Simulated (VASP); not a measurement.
Here is a VASP 6.6.1 calculation.

Contents of INCAR:

```
SYSTEM = CdTe
ALGO = Normal
EDIFF = 1E-7
EDIFFG = -0.002
ENCUT = 250
GGA = PE
IBRION = 2
ISIF = 3
ISMEAR = 0
LASPH = .TRUE.
LCHARG = .FALSE.
LREAL = .FALSE.
LWAVE = .FALSE.
NELM = 100
NSW = 80
PREC = Accurate
SIGMA = 0.02
```

KPOINTS

```
k-points
0
G
  8 8 8
  0 0 0
```

File POSCAR:

```
CdTe
1.0
    0.0000000000      3.2050000000      3.2050000000
    3.2050000000      0.0000000000      3.2050000000
    3.2050000000      3.2050000000      0.0000000000
Cd Te
1 1
Direct
    0.0000000000      0.0000000000      0.0000000000
    0.2500000000      0.2500000000      0.2500000000
```

Potentials or basis: VASP PAW PBE potentials, recommended.

Command:

```console
$ cat potpaw_PBE.64/Cd/POTCAR potpaw_PBE.64/Te/POTCAR > POTCAR
$ mpirun -np 1 vasp_std > vasp.out
```

Task: What does it give for the energy gained by relaxing?

Result: 0.2 meV/atom.

Task: Estimate the relaxed cell.

Result: a = 4.539 Å, b = 4.539 Å, c = 4.539 Å, α = 60.00°, β = 60.00°, γ = 60.00°.

Task: What does it give for the relaxed volume?

Result: 33.06 Å³/atom.

The path:
```tsv
step	energy change (eV)	largest force (eV/Å)	pressure (GPa)	volume (Å³)
1	0.0000	0.0000	0.37	65.84
2	0.0005	0.0000	-0.59	66.57
3	-0.0003	0.0000	0.00	66.12
```

 PBE usually gives volumes a little too large and moduli too small.

Time and hardware: the PBE cell relaxation behind this (2 atoms in its input) took 18 s on one MPI rank of Intel Xeon Platinum 8375C (Ice Lake). The host was shared, so the time is rough.

Follow-up:

There is a fault in the input of the VASP run above. ENCUT = 250 eV lies below the default cutoff (ENMAX) of the Cd potential. An incomplete basis shows most in the stress, where it acts as a false pressure (Pulay stress), and so also in a relaxed cell. The usual choice for stresses is about 1.3 times the largest ENMAX.

So the calculation was run again with this line in the INCAR, all else as before:

```
ENCUT = 360
```

|  | first run | second run |
| --- | --- | --- |
| relaxed volume per atom (Å³) | 33.06 | 36.12 |
| relaxed length of the first cell vector (Å) | 4.539 | 4.675 |
| gap on the k mesh (eV) | 0.86 | 0.59 |

With the change the relaxed volume per atom grows by 3.06 Å³ (9.3 %) and the gap falls by 0.27 eV. As far as this setting goes, the second run's values are the better ones. But the second run ends far from its input cell, whose plane waves it kept, so it should be relaxed again from there. The other settings and the input cell are as before, and weren't tested.

Both runs used VASP 6.6.1, the later one in a build with local bug fixes that don't change this comparison. The second took 42 s on one core of an Intel Xeon Platinum 8375C, on a shared host.
